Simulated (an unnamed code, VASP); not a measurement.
# PtS2: VASP beside the unnamed code, part 2 of 2

One calculation is typed for both programs; each brings its own data sets. How far apart do they land? Of the first pair: The structure shown is the start of the unnamed-code relaxation below; VASP solves that cell, so the two are compared at the walk's first step.

VASP 6.6.1 and the unnamed code.

So far: Starting point; the unnamed code: relaxation, PBE; VASP: single point, PBE, start cell, pair 1.

**3. VASP: single point, PBE, start cell, pair 1 (continued)**

Level of this step: PBE; plane waves and PAW (Pt, S) (VASP).

Numbers of over 12 decimals in the logs are rounded to 6 here.

From OUTCAR (step 3):

```text
ion  position               nearest neighbor table
   1  0.333  0.667  0.325-   3 2.32   2 2.32   2 2.32   3 2.32   3 2.32   2 2.32
   2  0.000  0.000  0.366-   1 2.32   1 2.32   1 2.32
   3  0.667  0.333  0.284-   1 2.32   1 2.32   1 2.32

  LATTYP: Found a hexagonal cell.
 ALAT       =     3.4565850000
 C/A-ratio  =     8.2446996096

 Subroutine GETGRP returns: Found 12 space group operations
 (whereof  6 operations were pure point group operations)

The static configuration has the point symmetry C_3v.
 The point group associated with its full space group is D_3d.

 Found     12 irreducible k-points:

   k-points           NKPTS =     12   k-points in BZ     NKDIM =     12   number of bands    NBANDS=     17

   dimension x,y,z NGX =    24 NGY =   24 NGZ =  192
   dimension x,y,z NGXF=    48 NGYF=   48 NGZF=  384

   ENCUT  =  400.0 eV  29.40 Ry    5.42 a.u.   5.64  5.64 46.47*2*pi/ulx,y,z

   NELECT =      22.0000    total number of electrons

 k-points in reciprocal lattice and weights: Automatic mesh
   0.00000000  0.00000000  0.00000000       0.012
   0.11111111  0.00000000  0.00000000       0.074
   0.22222222  0.00000000  0.00000000       0.074
   0.33333333  0.00000000  0.00000000       0.074
   0.44444444  0.00000000  0.00000000       0.074
   0.11111111  0.11111111  0.00000000       0.074
   0.22222222  0.11111111  0.00000000       0.148
   0.33333333  0.11111111  0.00000000       0.148
   0.44444444  0.11111111  0.00000000       0.074
   0.22222222  0.22222222  0.00000000       0.074
   0.33333333  0.22222222  0.00000000       0.148
   0.33333333  0.33333333  0.00000000       0.025

 dipolmoment           0.000000      0.000000     -0.000001 electrons x Angstroem

 average (electrostatic) potential at core
       1 -78.4901       2 -95.2761       3 -95.2761

 E-fermi :  -3.0020

 k-point     1 :       0.0000    0.0000    0.0000
  band No.  band energies     occupation
    ...
      7      -7.3627      2.00000
      8      -4.8222      2.00000
      9      -4.7590      2.00000
     10      -4.3153      2.00000
     11      -4.3153      2.00000
     12      -0.3138      0.00000
     13      -0.3138      0.00000
     14       1.5525      0.00000
     15       1.5783      0.00000
     16       2.2810      0.00000
    ...

 k-point     2 :       0.1111    0.0000    0.0000
  band No.  band energies     occupation
    ...
      7      -7.4927      2.00000
      8      -5.4396      2.00000
      9      -4.5495      2.00000
     10      -4.2426      2.00000
     11      -4.0302      2.00000
     12      -1.1368      0.00000
     13      -0.5655      0.00000
     14       1.8500      0.00000
     15       1.9243      0.00000
     16       2.4967      0.00000
    ...

 k-point     3 :       0.2222    0.0000    0.0000
  band No.  band energies     occupation
    ...
      7      -7.6734      2.00000
      8      -6.1153      2.00000
      9      -4.3538      2.00000
     10      -4.2623      2.00000
     11      -4.1239      2.00000
     12      -2.0260      0.00000
     13      -0.8562      0.00000
     14       2.3659      0.00000
     15       2.5906      0.00000
     16       2.8700      0.00000
    ...

  Total        6.3284489      6.3284514      4.1049455     -0.0000011      0.0000000      0.0000000
  in kB       34.3843315     34.3843448     22.3033810     -0.0000057      0.0000000      0.0000000
  external PRESSURE =      30.3573525 kB  Pullay stress =       0.0000000 kB

  energy-cutoff  :      400.00
  volume of cell :      294.88
      direct lattice vectors                 reciprocal lattice vectors
     3.456585000  0.000000000  0.000000000     0.289302881  0.167029112  0.000000000
    -1.728293000  2.993491000  0.000000000     0.000000000  0.334058128  0.000000000
     0.000000000  0.000000000 28.498505000     0.000000000  0.000000000  0.035089560

 POSITION                                       TOTAL-FORCE (eV/Angst)
 -----------------------------------------------------------------------------------
     -0.00000      1.99566      9.26550        -0.000000      0.000000      0.000000
      0.00000      0.00000     10.44013         0.000000     -0.000000      1.758149
      1.72829      0.99783      8.09087        -0.000000     -0.000000     -1.758149
 -----------------------------------------------------------------------------------
    total drift:                               -0.000385      0.000294     -0.000023

  FREE ENERGIE OF THE ION-ELECTRON SYSTEM (eV)
  ---------------------------------------------------
  free  energy   TOTEN  =       -15.1732632879 eV

  energy  without entropy=      -15.1732632867  energy(sigma->0) =      -15.17326329

 vacuum level on the upper side and lower side of the slab         2.280         2.280

 total charge
# of ion       s       p       d       tot
------------------------------------------
    1        0.755   0.935   8.066   9.756
    2        1.355   2.339   0.000   3.694
    3        1.355   2.339   0.000   3.694
--------------------------------------------------
tot          3.465   5.613   8.066  17.144

[... 3 further parts left out ...]
```

The gap is read on the k-mesh alone, so it is an upper bound where the band edges lie off the mesh.

**4. Comparison**

Known differences besides the potentials themselves: the unnamed code cuts the interaction across the vacuum, VASP repeats the sheet with a dipole correction (LDIPOL); the data sets hold 30 valence electrons in the unnamed code (on its default PAW (the set named soft_2) files) and 22 in VASP; the cutoff is 420 eV in the unnamed code and 400 eV in VASP. Total energies have different zeros and are not compared.

Forces (eV/Å; atoms numbered as in POSCAR):

```
atom       unnamed x, y, z          VASP x, y, z
 Pt1   0.000, 0.000, 0.000   0.000, 0.000, 0.000
  S2   0.000, 0.000, 1.808   0.000, 0.000, 1.758
  S3  0.000, 0.000, -1.808  0.000, 0.000, -1.758
```

The forces differ by 23 meV/Å r.m.s., which is 2.8 % of the r.m.s. force of 0.829 eV/Å (both taken over all components). Where the cell holds vacuum, a pressure given here is an average over it and none of the material.

**5. The unnamed code: relaxation, PBE**

This run makes the geometry at which the two programs are then compared.

The structure compared here is the end of the unnamed-code relaxation.

This is the run of step 2 again, met here at its other cell.

**6. VASP: single point, PBE, relaxed cell, pair 2**

The same cell, functional, mesh and smearing now go to VASP, with its own data sets.

Contents of INCAR:

```
SYSTEM = PtS2
PREC = Accurate
ENCUT = 400
EDIFF = 1E-06
NELM = 120
ISMEAR = -1
SIGMA = 0.05
LREAL = .FALSE.
ALGO = Normal
GGA = PE
NBANDS = 17
LASPH = .TRUE.
LORBIT = 11
LWAVE = .FALSE.
LCHARG = .FALSE.
ISIF = 2
LDIPOL = .TRUE.
IDIPOL = 3
DIPOL = 0.5 0.5 0.325
LVHAR = .TRUE.
GGA_COMPAT = .FALSE.
EFERMI = MIDGAP
NELMDL = -8
KPAR = 2
```

Contents of POSCAR:

```
PtS2
1.0
    3.5751625459     -0.0000000030      0.0000000000
   -1.7875812704      3.0961815889      0.0000000000
    0.0000000000      0.0000000000     28.4985054004
Pt S
1 2
Direct
    0.3333333333      0.6666666667      0.3251223133
    0.0000000000      0.0000000000      0.3682206465
    0.6666666667      0.3333333333      0.2820239800
```

Contents of KPOINTS:

```
Automatic mesh
0
Gamma
9 9 1
0 0 0
```

Potentials, in the order of the species: Pt and S (PBE family, release 64).

Command:

```console
mpirun -np 2 vasp_std
```

Log:

```text
[... set-up lines as in an earlier step ...]
 entering main loop
       N       E                     dE             d eps       ncg     rms          rms(c)
DAV:   1     0.161596105841E+03    0.16160E+03   -0.62350E+03   408   0.746E+02
DAV:   2     0.186580363418E+01   -0.15973E+03   -0.14945E+03   649   0.155E+02
DAV:   3    -0.164687213327E+02   -0.18335E+02   -0.18218E+02   489   0.684E+01
DAV:   4    -0.168306880342E+02   -0.36197E+00   -0.36149E+00   597   0.113E+01
[...]
DAV:  20    -0.154576528412E+02    0.74857E-05   -0.21570E-05   500   0.224E-02    0.392E-02
DAV:  21    -0.154576542204E+02   -0.13792E-05   -0.72788E-06   526   0.132E-02    0.608E-03
DAV:  22    -0.154576549609E+02   -0.74052E-06   -0.23186E-07   456   0.282E-03
   1 F= -.15457655E+02 E0= -.15457655E+02  d E =-.739682E-08
```

Hardware: 2 MPI ranks of Intel Xeon Platinum 8375C at 2.90GHz (Ice Lake), shared host.

From OUTCAR (step 6):

```text
  Total       -0.1665870     -0.1665870     -0.1107193      0.0000000      0.0000000      0.0000000
  in kB       -0.8460723     -0.8460723     -0.5623278      0.0000000      0.0000000      0.0000000
  external PRESSURE =      -0.7514908 kB  Pullay stress =       0.0000000 kB

 POSITION                                       TOTAL-FORCE (eV/Angst)
 -----------------------------------------------------------------------------------
      0.00000      2.06412      9.26550         0.000000      0.000000     -0.000000
      0.00000      0.00000     10.49374        -0.000000      0.000000     -0.034947
      1.78758      1.03206      8.03726         0.000000      0.000000      0.034947
 -----------------------------------------------------------------------------------
    total drift:                               -0.000000      0.000000      0.000048

  FREE ENERGIE OF THE ION-ELECTRON SYSTEM (eV)
  ---------------------------------------------------
  free  energy   TOTEN  =       -15.4576549609 eV

  energy  without entropy=      -15.4576549535  energy(sigma->0) =      -15.45765496

[... 1 part as in an earlier step ...]

[... 2 further parts left out ...]
[key lines of the parts left out:]
E-fermi :  -3.3285
```

**7. Side by side**

What differs besides the data sets and the points named for the pairs above, as far as they apply: the data sets hold 30 valence electrons in the unnamed code (on its default PAW (the set named soft_2) files) and 22 in VASP. Total energies have different zeros and are not compared.

Both answers:

```
              quantity  unnamed  VASP  difference
gap on the k mesh (eV)   1.812  1.814      -0.002
```

The largest component of a force difference here is 37 meV/Å. A gap on the mesh is an upper bound, since the band edges may lie between its points; neither run holds spin-orbit coupling, which can move the band edges of a compound of Pt. Where the cell holds vacuum, a pressure given here is an average over it and none of the material.

**8. Outcome**

* r.m.s. force difference (single point, PBE, start cell, pair 1): 2.8 % of the r.m.s. force
* r.m.s. force difference (single point, PBE, relaxed cell, pair 2): 17 meV/Å

In words: The r.m.s. force difference is 17 meV/Å (single point, PBE, relaxed cell, pair 2), beyond the 12 meV/Å picked in this series as the mark of a large difference. The data sets hold unlike numbers of valence electrons (30 in the unnamed code and 22 in VASP), so part of the differences may come from the potentials. What causes the difference of the single point, PBE, relaxed cell, pair 2 pair stays open here. 1 further pair of this series is not shown here. Such differences can come from data sets, numerical settings and the points named under the comparisons, not from the functional's error against experiment.

[Lines on the potential files, build, host, timing and source positions are cut from VASP's logs without a mark.]

[Logs are printed without paths, hosts, clocks, repeated set-up lines and the standing remarks that a program may print on its own settings, such as how far it seeks lower states.]

[Hosts, paths, dates, database ids (printed as entryN), source tags and the programs' standing remarks are cut or masked in the printed files.]

[VASP runs that did not converge can be left out without a line of their own.]
